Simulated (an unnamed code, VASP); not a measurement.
# ZrSe2: VASP beside the unnamed code, part 2 of 2

Aim: how closely do two programs agree when they are given the same cell, functional and k mesh? Of the first pair: The structure shown is the start of the unnamed-code relaxation below; VASP solves that cell, so the two are compared at the walk's first step.

VASP 6.6.1 and the unnamed code.

So far: The starting structure; the unnamed code: relaxation, PBE; VASP: single point, PBE, start cell, pair 1.

## (3) VASP: single point, PBE, start cell, pair 1 (continued)

Level of this step: PBE; plane waves and PAW (Zr_sv, Se) (VASP).

Numbers of over 12 decimals in the logs are rounded to 6 here.

OUTCAR, selected parts (step 3):

```text
ion  position               nearest neighbor table
   1  0.333  0.667  0.316-   3 2.64   2 2.64   2 2.64   3 2.64   3 2.64   2 2.64
   2  0.000  0.000  0.369-   1 2.64   1 2.64   1 2.64
   3  0.667  0.333  0.264-   1 2.64   1 2.64   1 2.64

  LATTYP: Found a hexagonal cell.
 ALAT       =     3.6553400000
 C/A-ratio  =     8.2443036763

 Subroutine GETGRP returns: Found 12 space group operations
 (whereof  6 operations were pure point group operations)

The static configuration has the point symmetry C_3v.
 The point group associated with its full space group is D_3d.

 Found     10 irreducible k-points:

   k-points           NKPTS =     10   k-points in BZ     NKDIM =     10   number of bands    NBANDS=     18

   dimension x,y,z NGX =    24 NGY =   24 NGZ =  200
   dimension x,y,z NGXF=    48 NGYF=   48 NGZF=  400

   ENCUT  =  400.0 eV  29.40 Ry    5.42 a.u.   5.96  5.96 49.14*2*pi/ulx,y,z

   NELECT =      24.0000    total number of electrons

 k-points in reciprocal lattice and weights: Automatic mesh
   0.00000000  0.00000000  0.00000000       0.016
   0.12500000  0.00000000  0.00000000       0.094
   0.25000000  0.00000000  0.00000000       0.094
   0.37500000 -0.00000000  0.00000000       0.094
   0.50000000  0.00000000  0.00000000       0.047
   0.12500000  0.12500000  0.00000000       0.094
   0.25000000  0.12500000  0.00000000       0.188
   0.37500000  0.12500000  0.00000000       0.188
   0.25000000  0.25000000  0.00000000       0.094
   0.37500000  0.25000000  0.00000000       0.094

 dipolmoment           0.000000      0.000000      0.000004 electrons x Angstroem

 average (electrostatic) potential at core
       1 -87.4166       2 -60.9470       3 -60.9470

 E-fermi :  -3.1022

 k-point     1 :       0.0000    0.0000    0.0000
  band No.  band energies     occupation
    ...
      8      -5.8529      2.00000
      9      -5.8529      2.00000
     10      -4.6901      2.00000
     11      -3.1665      1.56717
     12      -3.1665      1.56717
     13      -2.1254      0.00000
     14      -2.1254      0.00000
     15      -1.6703      0.00000
     16       1.3279      0.00000
     17       1.4725      0.00000
    ...

 k-point     2 :       0.1250    0.0000    0.0000
  band No.  band energies     occupation
    ...
      8      -6.3556      2.00000
      9      -5.7747      2.00000
     10      -4.4014      2.00000
     11      -4.2676      2.00000
     12      -3.7144      1.99999
     13      -2.1168      0.00000
     14      -1.5237      0.00000
     15      -1.2932      0.00000
     16       0.6793      0.00000
     17       1.3725      0.00000
    ...

 k-point     3 :       0.2500    0.0000    0.0000
  band No.  band energies     occupation
    ...
      8      -6.7633      2.00000
      9      -6.0516      2.00000
     10      -5.6864      2.00000
     11      -4.2359      2.00000
     12      -4.2358      2.00000
     13      -2.5315      0.00002
     14      -0.8712      0.00000
     15      -0.7569      0.00000
     16       0.6081      0.00000
     17       1.4103      0.00000
    ...

  Total        3.6612077      3.6612070      2.2766784      0.0000000      0.0000000      0.0000000
  in kB       16.8215898     16.8215866     10.4603051      0.0000000      0.0000000      0.0000000
  external PRESSURE =      14.7011605 kB  Pullay stress =       0.0000000 kB

  energy-cutoff  :      400.00
  volume of cell :      348.71
      direct lattice vectors                 reciprocal lattice vectors
     3.655340000  0.000000000  0.000000000     0.273572363  0.157947092  0.000000000
    -1.827670000  3.165617000  0.000000000     0.000000000  0.315894184  0.000000000
     0.000000000  0.000000000 30.135733000     0.000000000  0.000000000  0.033183198

 POSITION                                       TOTAL-FORCE (eV/Angst)
 -----------------------------------------------------------------------------------
     -0.00000      2.11041      9.53222        -0.000000      0.000000      0.000000
      0.00000      0.00000     11.11615        -0.000000     -0.000000      0.733306
      1.82767      1.05521      7.94829         0.000000     -0.000000     -0.733306
 -----------------------------------------------------------------------------------
    total drift:                                0.000000     -0.001257      0.000233

  FREE ENERGIE OF THE ION-ELECTRON SYSTEM (eV)
  ---------------------------------------------------
  free  energy   TOTEN  =       -19.4480404794 eV

  energy  without entropy=      -19.4440965437  energy(sigma->0) =      -19.44606851

 vacuum level on the upper side and lower side of the slab         2.133         2.133

 total charge
# of ion       s       p       d       tot
------------------------------------------
    1        2.177   6.023   1.536   9.736
    2        1.464   2.429   0.032   3.925
    3        1.464   2.429   0.032   3.925
--------------------------------------------------
tot          5.106  10.880   1.600  17.586

[... 3 further parts left out ...]
```

The gap is read on the k-mesh alone, so it is an upper bound where the band edges lie off the mesh.

## (4) Comparison

Known differences besides the potentials themselves: the unnamed code cuts the interaction across the vacuum, VASP repeats the sheet with a dipole correction (LDIPOL); the data sets hold 44 valence electrons in the unnamed code (on its default PAW (the set named soft_2) files) and 24 in VASP; the cutoff is 420 eV in the unnamed code and 400 eV in VASP. Total energies have different zeros and are not compared.

Forces (eV/Å; atoms numbered as in POSCAR):

| atom | unnamed code x, y, z | VASP x, y, z |
| --- | --- | --- |
| Zr1 | 0.000, 0.000, 0.000 | 0.000, 0.000, 0.000 |
| Se2 | 0.000, 0.000, 0.709 | 0.000, 0.000, 0.733 |
| Se3 | 0.000, 0.000, -0.709 | 0.000, 0.000, -0.733 |

The forces differ by 11 meV/Å r.m.s., which is 3.3 % of the r.m.s. force of 0.346 eV/Å (both taken over all components). Where the cell holds vacuum, a pressure given here is an average over it and none of the material.

## (5) the unnamed code: relaxation, PBE

This run makes the geometry at which the two programs are then compared.

The structure compared here is the end of the unnamed-code relaxation.

This is the run of step 2 again, met here at its other cell.

## (6) VASP: single point, PBE, relaxed cell, pair 2

The same cell, functional, mesh and smearing now go to VASP, with its own data sets.

The input, INCAR:

```
SYSTEM = ZrSe2
PREC = Accurate
ENCUT = 400
EDIFF = 1E-06
NELM = 120
ISMEAR = -1
SIGMA = 0.05
LREAL = .FALSE.
ALGO = Normal
GGA = PE
NBANDS = 18
LASPH = .TRUE.
LORBIT = 11
LWAVE = .FALSE.
LCHARG = .FALSE.
ISIF = 2
LDIPOL = .TRUE.
IDIPOL = 3
DIPOL = 0.5 0.5 0.316
LVHAR = .TRUE.
GGA_COMPAT = .FALSE.
EFERMI = MIDGAP
NELMDL = -8
KPAR = 2
```

The input, POSCAR:

```
ZrSe2
1.0
    3.8009539186      0.0000000000      0.0000000000
   -1.9004769593      3.2917226521      0.0000000000
    0.0000000000      0.0000000000     30.1357331567
Zr Se
1 2
Direct
    0.3333333333      0.6666666667      0.3163095701
    0.0000000000      0.0000000000      0.3687715374
    0.6666666667      0.3333333333      0.2638476028
```

The input, KPOINTS:

```
Automatic mesh
0
Gamma
8 8 1
0 0 0
```

Potentials, in the order of the species: Zr_sv and Se (PBE family, release 64).

The run is started by

```
mpirun -np 2 vasp_std
```

What it wrote:

```text
[... set-up lines as in an earlier step ...]
 entering main loop
       N       E                     dE             d eps       ncg     rms          rms(c)
DAV:   1     0.131598694202E+03    0.13160E+03   -0.91591E+03   480   0.784E+02
DAV:   2    -0.356107113639E+01   -0.13516E+03   -0.13189E+03   480   0.183E+02
DAV:   3    -0.207784968672E+02   -0.17217E+02   -0.17181E+02   660   0.579E+01
DAV:   4    -0.212883889931E+02   -0.50989E+00   -0.50910E+00   540   0.861E+00
[...]
DAV:  23    -0.195905289007E+02   -0.41432E-05   -0.11264E-07   382   0.842E-04    0.152E-04
DAV:  24    -0.195905301769E+02   -0.12762E-05   -0.23479E-08   324   0.415E-04    0.184E-04
DAV:  25    -0.195905308003E+02   -0.62341E-06   -0.64030E-09   300   0.268E-04
   1 F= -.19590531E+02 E0= -.19590360E+02  d E =-.340875E-03
```

Parts of OUTCAR (step 6):

```text
  Total        0.0091057      0.0091057      0.0119116      0.0000000      0.0000000      0.0000000
  in kB        0.0386925      0.0386925      0.0506156      0.0000000      0.0000000      0.0000000
  external PRESSURE =       0.0426669 kB  Pullay stress =       0.0000000 kB

 POSITION                                       TOTAL-FORCE (eV/Angst)
 -----------------------------------------------------------------------------------
     -0.00000      2.19448      9.53222        -0.000000      0.000000      0.000000
      0.00000      0.00000     11.11320         0.000000      0.000000      0.017419
      1.90048      1.09724      7.95124         0.000000     -0.000000     -0.017419
 -----------------------------------------------------------------------------------
    total drift:                                0.000000     -0.000000      0.000022

  FREE ENERGIE OF THE ION-ELECTRON SYSTEM (eV)
  ---------------------------------------------------
  free  energy   TOTEN  =       -19.5905308003 eV

  energy  without entropy=      -19.5901899252  energy(sigma->0) =      -19.59036036

[... 1 part as in an earlier step ...]

[... 2 further parts left out ...]
[key lines of the parts left out:]
E-fermi :  -3.3784
```

## (7) Differences

What differs besides the data sets and the points named for the pairs above, as far as they apply: the data sets hold 44 valence electrons in the unnamed code (on its default PAW (the set named soft_2) files) and 24 in VASP. Total energies have different zeros and are not compared.

The two programs side by side:

| quantity | unnamed code | VASP | difference |
| --- | --- | --- | --- |
| gap on the k mesh (eV) | 0.507 | 0.506 | +0.001 |

The largest component of a force difference here is 18 meV/Å. A gap on the mesh is an upper bound, since the band edges may lie between its points. Where the cell holds vacuum, a pressure given here is an average over it and none of the material.

## (8) What came out

```json
{
 "r.m.s. force difference (single point, PBE, start cell, pair 1)": "3.3 % of the r.m.s. force",
 "difference in gap on the k mesh (single point, PBE, relaxed cell, pair 2)": "0.0010 eV",
 "r.m.s. force difference (single point, PBE, relaxed cell, pair 2)": "8.3 meV/Å"
}
```

What this shows: The r.m.s. force difference is 3.3 % of the r.m.s. force (single point, PBE, start cell, pair 1), beyond the 3 % picked in this series as the mark of a large difference. The data sets hold unlike numbers of valence electrons (44 in the unnamed code and 24 in VASP), so part of the differences may come from the potentials. 2 further pairs of this series are not shown here. Such differences can come from data sets, numerical settings and the points named under the comparisons, not from the functional's error against experiment.

[Lines on the potential files, build, host, timing and source positions are cut from VASP's logs without a mark.]

[Logs are printed without paths, hosts, clocks, repeated set-up lines and the standing remarks that a program may print on its own settings, such as how far it seeks lower states.]

[Hosts, paths, dates, database ids (printed as entryN), source tags and the programs' standing remarks are cut or masked in the printed files.]

[VASP runs that did not converge can be left out without a line of their own.]
